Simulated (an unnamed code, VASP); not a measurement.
# SnSe2: VASP beside the unnamed code

Aim: how closely do two programs agree when they are given the same cell, functional and k mesh? Of the first pair: The structure shown is the end of the unnamed-code relaxation below.

Method: plane waves, with VASP 6.6.1 beside it; single point at LDA, in the unnamed code.

## 1. The structure

The cell holds 3 atoms: 1 Sn and 2 Se. Its edges and angles: a = 3.770 Å, b = 3.770 Å, c = 29.927 Å, α = 90.0°, β = 90.0°, γ = 120.0°. Vacuum lies along c.

## 2. The unnamed code: relaxation, LDA

The unnamed code runs on its default PAW (the set named soft_2) files.

This run makes the geometry at which the two programs are then compared.

input.yaml reads:

```yaml
crystal:
  lattice:
    - [3.7695304131, 0.0, 0.0]
    - [-1.8847652065, 3.2645090981, 0.0]
    - [0.0, 0.0, 29.9272]
  atoms:
    - { symbol: Sn, position: [0.0, 0.0, 0.3341441899] }
    - { symbol: Se, position: [0.3333333333, 0.6666666667, 0.386885304] }
    - { symbol: Se, position: [0.6666666667, 0.3333333333, 0.2814030758] }
  periodic: [true, true, false]
kpoints:
  mp_grid: { grid: [9, 9, 1] }
hamiltonian:
  xc: lda
scf:
  occupations: { method: fixed }
output:
  forces: true
  stress: true
  eigenvalues: true
  write_density: true
  write_potential: true
  elf: true
  volumetric_format: npy
relax:
  adjacent_minimum: "off"
  f_tol: 0.001
  max_steps: 60
  cell: { stress_2d_tol: 0.002 }
```

The run is started by

```
$ dft run input.yaml --threads 2 --pin off --max-ram 5120MiB --backend cpu --events-out ev --progress --plain --runs-dir out
```

Some long numbers in the logs are rounded to 6 decimals here.

The log of the run:

```text
Engine: dft, aarch64-unknown-linux-gnu
Pseudopotentials: kind: paw
Pseudopotential: Sn, paw, valence charge 14, recommended cutoff 420 eV (normal), Sn.paw
Pseudopotential: Se, paw, valence charge 16, recommended cutoff 420 eV (normal), Se.paw
Functional definition: SPW92
  exchange = slater_x
  correlation = pw_c
Crystal: 3 atoms, lattice volume = 368.274 Å³
Basis set: ecut = 420 eV, 7253 PW (Γ)
Bands: 28, of which v1, the nominal top of the filled ones, is band 23 counted from 1 (22 counted from 0)
Symmetry: 12 space group operations
Space group: P-3m1 (ITA 164), of the structure as read, at distance tolerance 7.2e-5 Å
k-points: 12 of 81
Non-local potential: Sn, projectors of the file, l = 0: 2, l = 1: 2, l = 2: 2, l = 3: 2
Non-local potential: Se, projectors of the file, l = 0: 2, l = 1: 2, l = 2: 3, l = 3: 1
PAW form: soft (Blöchl's): semilocal exchange-correlation on the pseudo side does not see the compensation charge
PAW frozen core: Sn, regenerated for the run's functional, and the local potential with it (the file was generated under x = pbe(κ = 0.804, μ = 0.219515), c = pbe(β = 0.066725))
PAW frozen core: Se, regenerated for the run's functional, and the local potential with it (the file was generated under x = pbe(κ = 0.804, μ = 0.219515), c = pbe(β = 0.066725))
PAW one-centre angular grid: Sn, 590 points (default); XC on 64 Gauss nodes
PAW one-centre angular grid: Se, 590 points (default); XC on 64 Gauss nodes
Initial density: superposition of atomic densities (neutral atoms: chi_scale 0, normalization atom), corrected by the library's trained network
Initial wavefunctions: pseudopotential atomic-orbital guess
Functional: x = slater, c = lda
SCF iter   1: F=—  HF=-16646.870345 eV  |F-HF|=—  |Δ(HF+E_count)|=         —  Δρ=2.66e-3  dr2=1.35e-2  ethr=1.77e-3  ⟨swp⟩=7.3  Hψ=1519  notcnv=0  defer=31
preconditioner: auto → Resta (q_TF=auto, 1.929 Å⁻¹)  ε∞=1.6  [insulator: Δε(μ)=0.732 eV  Ē_g=10.017 eV  n_scr=24 (ndim 8)  ℏωp=7.7 eV  f_vac=0.773  ε∞_Penn≈1.6  vacuum switching on, ρ_ref=7.3e-3 e/Å³]
SCF iter   2: F=—  HF=-16646.863788 eV  |F-HF|=—  |Δ(HF+E_count)|=   6.56e-3  Δρ=1.10e-3  dr2=2.10e-3  ethr=2.93e-5  ⟨swp⟩=4.7  Hψ=761  notcnv=0  defer=35
SCF iter   3: F=—  HF=-16646.863938 eV  |F-HF|=—  |Δ(HF+E_count)|=   1.50e-4  Δρ=1.96e-4  dr2=1.21e-4  ethr=4.56e-6  ⟨swp⟩=2.6  Hψ=520  notcnv=0  defer=35
SCF iter   4: F=—  HF=-16646.863984 eV  |F-HF|=—  |Δ(HF+E_count)|=   4.54e-5  Δρ=5.91e-5  dr2=4.54e-5  ethr=2.64e-7  ⟨swp⟩=3.2  Hψ=616  notcnv=0  defer=35
SCF iter   5: F=—  HF=-16646.864021 eV  |F-HF|=—  |Δ(HF+E_count)|=   3.76e-5  Δρ=1.40e-5  dr2=1.81e-6  ethr=9.86e-8  ⟨swp⟩=3.0  Hψ=537  notcnv=0  defer=35
SCF iter   6: F=—  HF=-16646.864022 eV  |F-HF|=—  |Δ(HF+E_count)|=   6.29e-7  Δρ=4.67e-6  dr2=1.64e-7  ethr=3.93e-9  ⟨swp⟩=3.1  Hψ=580  notcnv=0  defer=35
iter 7 did not close the SCF: its close was put off until two iterations running show no level that it waits for move by more than its bar (scf_convergence_deferred on its scf_iter line)
SCF iter   7: F=-16646.864022 eV  HF=-16646.864022 eV  |F-HF|=2.53e-8  |Δ(HF+E_count)|=   8.62e-8  Δρ=1.52e-6  dr2=8.90e-9  ethr=2.17e-10  ⟨swp⟩=30.5  Hψ=3942  notcnv=0
iter 8 did not close the SCF: its close was put off until two iterations running show no level that it waits for move by more than its bar (scf_convergence_deferred on its scf_iter line)
SCF iter   8: F=-16646.864022 eV  HF=-16646.864022 eV  |F-HF|=1.60e-10  |Δ(HF+E_count)|=   2.71e-8  Δρ=3.51e-7  dr2=6.60e-10  ethr=1.93e-11  ⟨swp⟩=8.5  Hψ=2239  notcnv=0
[...]
SCF 1 converged in 9 iterations: F = -16646.864022 eV  dr2 = 3.72e-11
  greatest PAW one-centre occupation: 1.000 electrons in one spin orbital (limit 2), on the Se atom at site 2 (counted from 0), in its partial waves of l = 2
relax step   1: F+E_penalty+E_count = -16646.86402211 eV  Δ(F+E_penalty+E_count) = +0.000e0 eV  max|allowed force component| = 3.588e-4 eV/Å  Δτ_max = 0.0000 Å  P = -0.001 N/m  Ω = 368.274 Å³  fix = [c, alpha, beta]  reactions: c -0.000 N/m  (9 SCF iters, dr2 threshold 1.00e-7 eV, accepted)
Initial density: handed on by an earlier stage of this run
Initial wavefunctions: pseudopotential atomic-orbital guess (no wavefunctions were taken with the density)
[...]
SCF iter   1: F=—  HF=-16646.863978 eV  |F-HF|=—  |Δ(HF+E_count)|=         —  Δρ=9.61e-7  dr2=4.73e-9  ethr=2.60e-7  ⟨swp⟩=6.0  Hψ=2697  notcnv=0  defer=35
eigensolver tolerance schedule: the retry pair's looser diagonalisation over-reported the residual by 25304.49 of it (diagonalisation noise at an unbounded share of the residual, at the tolerance the schedule requests for it); recorded, not acted on — ethr = c·dr2/N_el stays at c = 1.0e-1
preconditioner: auto → Resta (q_TF=auto, 1.929 Å⁻¹)  ε∞=1.6  [insulator: Δε(μ)=0.740 eV  Ē_g=10.004 eV  n_scr=24 (ndim 8)  ℏωp=7.7 eV  f_vac=0.771  ε∞_Penn≈1.6  vacuum switching on, ρ_ref=7.3e-3 e/Å³]
SCF iter   2: F=—  HF=-16646.864022 eV  |F-HF|=—  |Δ(HF+E_count)|=   4.41e-5  Δρ=7.99e-7  dr2=6.42e-9  ethr=1.03e-11  ⟨swp⟩=6.3  Hψ=1189  notcnv=0  defer=35
SCF iter   3: F=—  HF=-16646.864022 eV  |F-HF|=—  |Δ(HF+E_count)|=   2.18e-9  Δρ=4.32e-7  dr2=1.04e-9  ethr=1.03e-11  ⟨swp⟩=3.2  Hψ=640  notcnv=0  defer=35
SCF iter   4: F=—  HF=-16646.864022 eV  |F-HF|=—  |Δ(HF+E_count)|=  3.53e-10  Δρ=3.05e-7  dr2=5.56e-10  ethr=2.26e-12  ⟨swp⟩=2.2  Hψ=449  notcnv=0  defer=35
SCF iter   5: F=—  HF=-16646.864022 eV  |F-HF|=—  |Δ(HF+E_count)|=  2.26e-10  Δρ=1.22e-7  dr2=8.04e-11  ethr=1.21e-12  ⟨swp⟩=3.5  Hψ=702  notcnv=0  defer=36
SCF iter   6: F=—  HF=-16646.864022 eV  |F-HF|=—  |Δ(HF+E_count)|=  1.82e-11  Δρ=9.33e-8  dr2=4.89e-11  ethr=1.75e-13 (applied; sched 1.00e-12)  ⟨swp⟩=1.8  Hψ=361  notcnv=0  defer=35
SCF iter   7: F=—  HF=-16646.864022 eV  |F-HF|=—  |Δ(HF+E_count)|=  3.64e-12  Δρ=2.93e-8  dr2=4.27e-12  ethr=1.06e-13 (applied; sched 1.00e-12)  ⟨swp⟩=3.2  Hψ=685  notcnv=0  defer=35
SCF iter   8: F=—  HF=-16646.864022 eV  |F-HF|=—  |Δ(HF+E_count)|=  1.09e-11  Δρ=1.05e-8  dr2=5.84e-13  ethr=9.28e-15 (applied; sched 1.00e-12)  ⟨swp⟩=2.4  Hψ=620  notcnv=0  defer=35
SCF iter   9: F=—  HF=-16646.864022 eV  |F-HF|=—  |Δ(HF+E_count)|=  2.91e-11  Δρ=5.96e-9  dr2=2.15e-13  ethr=1.27e-15 (applied; sched 1.00e-12)  ⟨swp⟩=2.4  Hψ=476  notcnv=0  defer=35
SCF iter  10: F=-16646.864022 eV  HF=-16646.864022 eV  |F-HF|=1.82e-11  |Δ(HF+E_count)|=  1.02e-10  Δρ=1.93e-10  dr2=2.14e-16  ethr=1.00e-12  ⟨swp⟩=22.9  Hψ=2620  notcnv=0
SCF 2 converged in 10 iterations: F = -16646.864022 eV  dr2 = 2.14e-16
relax step   2: F+E_penalty+E_count = -16646.86402211 eV  Δ(F+E_penalty+E_count) = -7.640e-11 eV  max|allowed force component| = 3.597e-4 eV/Å  Δτ_max = 0.0000 Å  P = -0.001 N/m  Ω = 368.274 Å³  fix = [c, alpha, beta]  reactions: c -0.000 N/m  stress off target by 5.14e-4 N/m on what of the cell is left free  SCF on the basis re-selected at this cell (its energy is not comparable with the rows above)  (10 SCF iters)
basis re-selected at this cell: Δ(F+E_penalty+E_count) = -7.640e-11 eV, ΔP = +0.000 N/m vs the last step (what re-selecting the basis moved, of the pressure what is left beyond the Pulay correction that the steps carried, after the strain that the cell walked since its last selection, with what the two solves' SCF thresholds leave and, on support functions, any second-order correction that the steps lacked; it is no  [...]
WARN: The output density's exchange-correlation potential varies sharply where the density is thin. Do not read a vacuum level from v_tot or v_xc, or from such a field of the output density. On a cell that repeats whose density bears no net charge and no dipole along the vacuum's axis use v_es (v_loc + v_h of the components); under efield.dipole_correction with no amplitude use v_es + v_field, which holds any externa [...]
SCF converged after 10 iterations
Free energy (F): -16646.864022 eV
Harris-Foulkes:  -16646.864022 eV  (|F-HF|=1.82e-11)
Internal energy: -16646.864022 eV  (E = F + TS)
E sigma→0 (E₀):  -16646.864022 eV
Fermi energy:    -6.117103 eV
--- Per-component energies (eV) ---
  E_band       = -1513.326658
  E_kinetic    = 427.966890
  E_local      = -97030.298313  (includes V_loc(G=0)·N_el)
  E_nonlocal   = -1205.027493
  E_hartree    = 48261.949919
  E_xc         = -585.068327
  E_vxc        = -294.555140  (∫ρ·V_xc dr)
  E_paw        = -7653.390945  (= ΣΔE_a)
  E_vpaw       = 64.688804  (= ΣTr[D̂ρ^β])
  E_aug_tail   = -0.001246  (compensation charges beyond the density's cutoff)
  E_ewald      = 41132.145870
  E_core_change = 4.859623  (= ΣΔE_core)
  E_smearing   = -0.000000  (= −TS)
  E_closure    = 0.000000  (closes the sum)
  Σ components = -16646.864022   (vs F -16646.864022, Δ=0.00e0)
--- Forces (eV/Å), atoms counted from 1 ---
  atom   1  Sn     0.00000000     0.00000000     0.00000000
  atom   2  Se    -0.00000000    -0.00000000     0.00035971
  atom   3  Se     0.00000000     0.00000000    -0.00035971
  max |Σ_I F_I| component: 9.25e-18 eV/Å
--- 2D stress c σ (N/m, compression-positive) ---
       -0.000514       0.000000       0.000000
       -0.000000      -0.000514      -0.000000
        0.000000       0.000000       0.000000
  P = ½ c Tr σ = -0.0005 N/m
--- Band table (eV; the first three rows and the last of 12) ---
  k-point 0: bands = [... 19 lower, -6.6264, -6.6264, -6.1919, -6.1919, -4.5211, -3.1052, -1.5171, -1.5171, ... 1 higher]
  k-point 1: bands = [... 19 lower, -7.3538, -7.0165, -6.8646, -6.1171, -3.9182, -2.4556, -1.6573 (-1.6573°), -1.2192, ... 1 higher]
  k-point 2: bands = [... 19 lower, -7.9709, -7.6398, -7.1391, -6.1985, -4.0956, -2.1567, -0.7324 (-0.7324°), -0.6618, ... 1 higher]
  k-point 11: bands = [... 19 lower, -10.0066, -9.6378, -7.0916, -7.0916, -4.3397, -0.9340, -0.9340, 0.5267, ... 1 higher]
  ° read free of the cell's end (the report's vacuum.weakly_bound_levels)
--- Relaxed structure (1 steps of the walk, 1 accepted, 1 SCFs on fresh bases) ---
  F+E_penalty+E_count = -16646.86402211 eV   max|allowed force component| = 3.597e-4 eV/Å   (the final SCF, on the basis selected at the relaxed cell)
  cell:  # Å, volume = 368.2741 Å³
    - [3.769530, -2.886755467178559e-11, 0.0]
    - [-1.884765, 3.264509, 0.0]
    - [0.0, 0.0, 29.9272]
  atoms:
    - { symbol: Sn, position: [0.0, 0.0, 0.334144] }
    - { symbol: Se, position: [0.333333, 0.666667, 0.386885] }
    - { symbol: Se, position: [0.666667, 0.333333, 0.2814030758] }
```

The job ended after 13 s (2 threads of Arm Neoverse V1, shared host; peak memory 0.58 GiB).

The column dr2 measures how far the density is from self-consistency, as an energy; F and HF (Harris–Foulkes) agree once it is small.

## 3. VASP: single point, LDA, relaxed cell, pair 1

The same cell, functional (in two slightly different forms) and mesh now go to VASP, with its own data sets.

Lines of VASP's logs that name or quote its potential files are left out.

INCAR reads:

```
SYSTEM = SnSe2
PREC = Accurate
ENCUT = 400
EDIFF = 1E-06
NELM = 120
ISMEAR = 0
SIGMA = 0.01
LREAL = .FALSE.
ALGO = Normal
GGA = CA
NBANDS = 19
LORBIT = 11
LWAVE = .FALSE.
LCHARG = .FALSE.
ISIF = 2
LDIPOL = .TRUE.
IDIPOL = 3
DIPOL = 0.5 0.5 0.334
LVHAR = .TRUE.
LASPH = .TRUE.
GGA_COMPAT = .FALSE.
EFERMI = MIDGAP
NELMDL = -8
KPAR = 2
```

POSCAR reads:

```
SnSe2
1.0
    3.7695304131      0.0000000000      0.0000000000
   -1.8847652065      3.2645090981      0.0000000000
    0.0000000000      0.0000000000     29.9272000000
Sn Se
1 2
Direct
    0.0000000000      0.0000000000      0.3341441899
    0.3333333333      0.6666666667      0.3868853040
    0.6666666667      0.3333333333      0.2814030758
```

KPOINTS reads:

```
Automatic mesh
0
Gamma
9 9 1
0 0 0
```

The projector-augmented-wave data sets are Sn_d and Se (LDA family, release 64).

The run is started by

```
$ mpirun -np 2 vasp_std
```

The log of the run:

```text
[banner, memory and clock lines left out]
running    2 mpi-ranks, on    1 nodes
 distrk:  each k-point on    1 cores,    2 groups
 distr:  one band on    1 cores,    1 groups

 POSCAR found type information on POSCAR SnSe
 POSCAR found :  2 types and       3 ions
 LDA part: xc-table for (Slater(with rela. corr.)+CA(PZ))
 , standard interpolation
 POSCAR, INCAR and KPOINTS ok, starting setup
 FFT: planning ... GRIDC
 FFT: planning ... GRID_SOFT
 FFT: planning ... GRID
 WAVECAR not read
 entering main loop
       N       E                     dE             d eps       ncg     rms          rms(c)
DAV:   1     0.164946694888E+03    0.16495E+03   -0.94081E+03   552   0.844E+02
DAV:   2     0.508969410233E+01   -0.15986E+03   -0.15477E+03   627   0.212E+02
DAV:   3    -0.134293099303E+02   -0.18519E+02   -0.18465E+02   575   0.849E+01
DAV:   4    -0.139344671292E+02   -0.50516E+00   -0.50440E+00   593   0.172E+01
DAV:   5    -0.139469325439E+02   -0.12465E-01   -0.12465E-01   665   0.258E+00
DAV:   6    -0.139471731285E+02   -0.24058E-03   -0.24058E-03   625   0.292E-01
DAV:   7    -0.139471772670E+02   -0.41385E-05   -0.41384E-05   711   0.395E-02
DAV:   8    -0.139471773583E+02   -0.91319E-07   -0.91336E-07   588   0.509E-03    0.526E+00
DAV:   9    -0.136707910444E+02    0.27639E+00   -0.53210E-01   693   0.776E+00    0.335E+00
DAV:  10    -0.136327803316E+02    0.38011E-01   -0.23204E-01   591   0.314E+00    0.445E-01
DAV:  11    -0.136279405805E+02    0.48398E-02   -0.26517E-02   626   0.169E+00    0.276E-01
DAV:  12    -0.136278687758E+02    0.71805E-04   -0.21031E-03   515   0.279E-01    0.637E-02
DAV:  13    -0.136279147677E+02   -0.45992E-04   -0.14838E-04   652   0.109E-01    0.302E-02
DAV:  14    -0.136280194243E+02   -0.10466E-03   -0.62401E-05   535   0.407E-02    0.101E-02
DAV:  15    -0.136280632604E+02   -0.43836E-04   -0.54117E-06   574   0.108E-02    0.901E-03
DAV:  16    -0.136282100523E+02   -0.14679E-03   -0.34866E-05   501   0.179E-02    0.522E-03
DAV:  17    -0.136282622555E+02   -0.52203E-04   -0.41311E-06   496   0.657E-03    0.385E-03
DAV:  18    -0.136283008573E+02   -0.38602E-04   -0.28979E-06   454   0.756E-03    0.234E-03
DAV:  19    -0.136283090542E+02   -0.81969E-05   -0.81270E-08   527   0.224E-03    0.988E-04
DAV:  20    -0.136283225142E+02   -0.13460E-04   -0.59746E-07   449   0.276E-03    0.123E-03
DAV:  21    -0.136283250445E+02   -0.25303E-05   -0.65366E-08   502   0.135E-03    0.560E-04
DAV:  22    -0.136283266099E+02   -0.15654E-05   -0.23892E-08   456   0.622E-04    0.114E-04
DAV:  23    -0.136283282303E+02   -0.16204E-05   -0.27724E-08   426   0.480E-04    0.269E-04
DAV:  24    -0.136283288386E+02   -0.60831E-06   -0.76587E-09   446   0.319E-04
   1 F= -.13628329E+02 E0= -.13628329E+02  d E =0.000000E+00
```

OUTCAR, selected parts (step 3):

```text
ion  position               nearest neighbor table
   1  0.000  0.000  0.334-   2 2.69   3 2.69   2 2.69   3 2.69   3 2.69   2 2.69
   2  0.333  0.667  0.387-   1 2.69   1 2.69   1 2.69
   3  0.667  0.333  0.281-   1 2.69   1 2.69   1 2.69

  LATTYP: Found a hexagonal cell.
 ALAT       =     3.7695304131
 C/A-ratio  =     7.9392382393

 Subroutine GETGRP returns: Found 12 space group operations
 (whereof  6 operations were pure point group operations)

The static configuration has the point symmetry C_3v.
 The point group associated with its full space group is D_3d.

 Found     12 irreducible k-points:

   k-points           NKPTS =     12   k-points in BZ     NKDIM =     12   number of bands    NBANDS=     19

   dimension x,y,z NGX =    28 NGY =   28 NGZ =  196
   dimension x,y,z NGXF=    56 NGYF=   56 NGZF=  392

   ENCUT  =  400.0 eV  29.40 Ry    5.42 a.u.   6.15  6.15 48.80*2*pi/ulx,y,z

   NELECT =      26.0000    total number of electrons

 k-points in reciprocal lattice and weights: Automatic mesh
   0.00000000  0.00000000  0.00000000       0.012
   0.11111111  0.00000000  0.00000000       0.074
   0.22222222  0.00000000  0.00000000       0.074
   0.33333333  0.00000000  0.00000000       0.074
   0.44444444  0.00000000  0.00000000       0.074
   0.11111111  0.11111111  0.00000000       0.074
   0.22222222  0.11111111  0.00000000       0.148
   0.33333333  0.11111111  0.00000000       0.148
   0.44444444  0.11111111  0.00000000       0.074
   0.22222222  0.22222222  0.00000000       0.074
   0.33333333  0.22222222  0.00000000       0.148
   0.33333333  0.33333333  0.00000000       0.025

 dipolmoment           0.000000      0.000000      0.000006 electrons x Angstroem

 average (electrostatic) potential at core
       1-110.4378       2 -67.5595       3 -67.5595

 E-fermi :  -3.6128

 k-point     1 :       0.0000    0.0000    0.0000
  band No.  band energies     occupation
    ...
      9      -5.2944      2.00000
     10      -4.5008      2.00000
     11      -4.5008      2.00000
     12      -4.0647      2.00000
     13      -4.0647      2.00000
     14      -2.3714      0.00000
     15      -0.9752      0.00000
     16       0.6038      0.00000
     17       0.6038      0.00000
     18       1.7107      0.00000
    ...

 k-point     2 :       0.1111    0.0000    0.0000
  band No.  band energies     occupation
    ...
      9      -5.5680      2.00000
     10      -5.2224      2.00000
     11      -4.8924      2.00000
     12      -4.7379      2.00000
     13      -3.9892      2.00000
     14      -1.7692      0.00000
     15      -0.3271      0.00000
     16       0.4703      0.00000
     17       0.9034      0.00000
     18       1.8364      0.00000
    ...

 k-point     3 :       0.2222    0.0000    0.0000
  band No.  band energies     occupation
    ...
      9      -7.0190      2.00000
     10      -5.8441      2.00000
     11      -5.5175      2.00000
     12      -5.0096      2.00000
     13      -4.0704      2.00000
     14      -1.9526      0.00000
     15      -0.0239      0.00000
     16       1.3938      0.00000
     17       1.4641      0.00000
     18       2.0568      0.00000
    ...

  Total        0.0670927      0.0670927      0.0643382      0.0000000      0.0000000      0.0000000
  in kB        0.2918870      0.2918870      0.2799035      0.0000000      0.0000000      0.0000000
  external PRESSURE =       0.2878925 kB  Pullay stress =       0.0000000 kB

  energy-cutoff  :      400.00
  volume of cell :      368.27
      direct lattice vectors                 reciprocal lattice vectors
     3.769530413  0.000000000  0.000000000     0.265285033  0.153162385  0.000000000
    -1.884765207  3.264509098  0.000000000     0.000000000  0.306324770  0.000000000
     0.000000000  0.000000000 29.927200000     0.000000000  0.000000000  0.033414419

 POSITION                                       TOTAL-FORCE (eV/Angst)
 -----------------------------------------------------------------------------------
      0.00000      0.00000     10.00000         0.000000     -0.000000      0.000000
     -0.00000      2.17634     11.57839        -0.000000      0.000000      0.028865
      1.88477      1.08817      8.42161        -0.000000     -0.000000     -0.028865
 -----------------------------------------------------------------------------------
    total drift:                                0.000000      0.000000      0.000081

  FREE ENERGIE OF THE ION-ELECTRON SYSTEM (eV)
  ---------------------------------------------------
  free  energy   TOTEN  =       -13.6283288386 eV

  energy  without entropy=      -13.6283288386  energy(sigma->0) =      -13.62832884

 vacuum level on the upper side and lower side of the slab         2.138         2.138

 total charge
# of ion       s       p       d       tot
------------------------------------------
    1        1.069   1.072  10.110  12.251
    2        1.488   2.318   0.028   3.833
    3        1.488   2.318   0.028   3.833
--------------------------------------------------
tot          4.045   5.707  10.166  19.917

[... 3 further parts left out ...]
```

The run ends at a pressure of 0.03 GPa, with forces up to 0.029 eV/Å.

[end of part 1 of 2]

[Lines on the potential files, build, host, timing and source positions are cut from VASP's logs without a mark.]

[Logs are printed without paths, hosts, clocks, repeated set-up lines and the standing remarks that a program may print on its own settings, such as how far it seeks lower states.]

[Hosts, paths, dates, database ids (printed as entryN), source tags and the programs' standing remarks are cut or masked in the printed files.]
